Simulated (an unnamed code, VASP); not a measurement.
# GaAs: results and run times by method

The system is a crystal of composition GaAs. A run at the G₀W₀@PBE level (4 atoms, 6×6×2 k mesh) took 5.9 min in the unnamed code, on 2 threads of an Arm Neoverse V1.

Cell: 4 atoms, space group P6_3mc, edges of 3.994, 3.994 and 6.585 Å, angles of 90°, 90° and 120°, 22.75 Å³ per atom. Single points, computed with the unnamed code. Settings: no spin polarisation.

| Method | Basis | k mesh | Gap (eV) | Pressure (GPa) | Largest force (eV/Å) | Wall time | Hardware | Notes |
| --- | --- | --- | --- | --- | --- | --- | --- | --- |
| PBE | PAW, 420 eV | 12×12×4 | 0.47 | 2.7 | 0.002 | 14 s | 2 threads, Arm Neoverse V1 | also forces, stress and bands on a path |
| r²SCAN | PAW, 500 eV | 12×12×4 | 0.97 | 0.0 | 0.005 | 25 s | 2 threads, Arm Neoverse V1 | also forces, stress and bands on a path |
| HSE06 | PAW, 420 eV | 6×6×2 | 1.36 | 0.6 | 0.007 | 66 s | 4 threads, AMD EPYC 7R13 (Zen 3) | also forces, stress, bands on a path and fields on a grid |
| HSE06 | PAW, 420 eV | 6×6×4 | 1.35 | 0.6 | 0.010 | 3.3 min | 2 threads, Arm Neoverse V1 | also forces, stress, bands on a path and fields on a grid |
| HSE06 | PAW, 420 eV | 6×6×4 | 1.35 | 0.6 | 0.010 | 71 s | 1 × NVIDIA H100 + 2 threads, AMD EPYC 7R13 (Zen 3) | also forces, stress and bands on a path |
| PBE0 | PAW, 420 eV | 6×6×4 | 1.93 | 0.4 | 0.009 | 3.5 min | 2 threads, Arm Neoverse V1 | also forces, stress, bands on a path and fields on a grid |
| G₀W₀@PBE | PAW, 420 eV | 6×6×2 | 1.20 | – | – | 5.9 min | 2 threads, Arm Neoverse V1 | 271 empty bands; screening to 120 eV; contour deformation |

No ratio to PBE is drawn for the higher levels, since the runs differ in hardware or settings. The 1.20 eV of G₀W₀@PBE is a quasiparticle gap; its starting point has 0.47 eV.

Starting cell: 4 atoms, space group P6_3mc, edges of 3.994, 3.994 and 6.586 Å, angles of 90°, 90° and 120°, 22.74 Å³ per atom. Relaxations of cell and atoms, computed with the unnamed code. Settings: no spin polarisation.

| Method | Basis | k mesh | Relaxed volume (Å³/atom) | Gap (eV) | Wall time | Hardware | Notes |
| --- | --- | --- | --- | --- | --- | --- | --- |
| PBE | PAW, 420 eV | 8×8×4 | 23.69 | 0.18 | 35 s | 2 threads, Intel Xeon at 2.5 GHz (Skylake/Cascade Lake) | also fields on a grid |
| r²SCAN+rVV10 | PAW, 500 eV | 8×8×4 | 22.50 | 1.04 | 50 s | 2 threads, Arm Neoverse V1 |  |
| HF | PAW, 420 eV | 4×4×2 | 23.89 | 6.83 | 3.1 min | 2 threads, Arm Neoverse V1 | also fields on a grid |
| HSE06 | PAW, 420 eV | 6×6×4 | 22.94 | 1.29 | 2.5 min | 1 × NVIDIA H100 + 2 threads, AMD EPYC 7R13 (Zen 3) |  |

No ratio to PBE is drawn for r²SCAN+rVV10 or HSE06, since the runs differ in hardware and settings.

The cell is the same as at the start just above. Single points, run with VASP 6.6.1. Settings: no spin polarisation.

| Method | Basis | k mesh | Gap (eV) | Pressure (GPa) | Largest force (eV/Å) | Hardware | Notes |
| --- | --- | --- | --- | --- | --- | --- | --- |
| PBE | PAW (As, Ga_d), 520 eV | 6×6×2 | 0.47 | 2.9 | 0.020 | 1 MPI rank, Intel Xeon 6975P-C (Granite Rapids) | also forces and stress |
| TB-mBJ | PAW (As, Ga_d), 520 eV | 8×8×4 | 1.50 | – | – | 1 MPI rank, Intel Xeon Platinum 8375C (Ice Lake) | also bands on a path |
| r²SCAN0 | PAW (As, Ga_d), 440 eV | 4×4×2 | 2.35 | −1.4 | 0.018 | 1 MPI rank, AMD EPYC 7R13 (Zen 3) | also forces and stress |
| G₀W₀@LDA | PAW (As_GW, Ga_d_GW), 500 eV | 4×4×2 | 1.19 | – | – | 4 MPI ranks, Intel Xeon Platinum 8488C (Sapphire Rapids) | 289 bands; screening to 120 eV; PRECFOCK = Fast |

The 1.19 eV of G₀W₀@LDA is a quasiparticle gap; its starting point has 0.27 eV.

The G₀W₀@PBE run was launched with `dft run input.yaml --threads 2 --pin off --max-ram 2211MiB --backend cpu --events-out ev --progress --plain --runs-dir out`.

Times are wall-clock times, each measured once on a shared host, where other jobs can slow it. Other jobs may have used the GPU too. The unnamed code was a development build of December 2026, and later builds may differ in speed. Gaps are read on the k mesh, which can miss the band edges. The results hold for the settings shown, and need not be converged.

Checking the settings:

The output of one of the VASP runs behind these results (GaAs, GW on LDA, 4×4×2 mesh) holds a warning:

```
Automatic setting of frequency mesh for GW failed. Frequency mesh
properly not suitable for determining QP energies. Consider
increasing number of kpoints.
```

The frequency grid, with NOMEGA = 50 and OMEGAMAX left to VASP, is too coarse for a Kohn–Sham gap of 0.27 eV. The warning speaks of k-points, but it appears when OMEGAMAX/NOMEGA is more than about half the Kohn–Sham gap, and a denser frequency grid ends it on the same k mesh.

So the calculation was run again with these lines in the INCAR, and nothing else changed:

```
NOMEGA = 240
OMEGAMAX = 30
```

The warning no longer appears. A third run, with NOMEGA = 368, tests whether that is enough.

|  | first run | second run | third run |
| --- | --- | --- | --- |
| quasiparticle gap (eV) | 1.19 | 1.17 | 1.17 |

Here the coarse grid did little harm: the three gaps lie within 0.02 eV. That could only be known by checking. The k mesh, the bands and the response cutoff are unchanged, so this says nothing about their convergence.

All runs used VASP 6.6.1, the later ones in a build with local bug fixes that don't change this comparison.

One of the VASP runs was launched with `mpirun -np 1 vasp_std > vasp.out`.
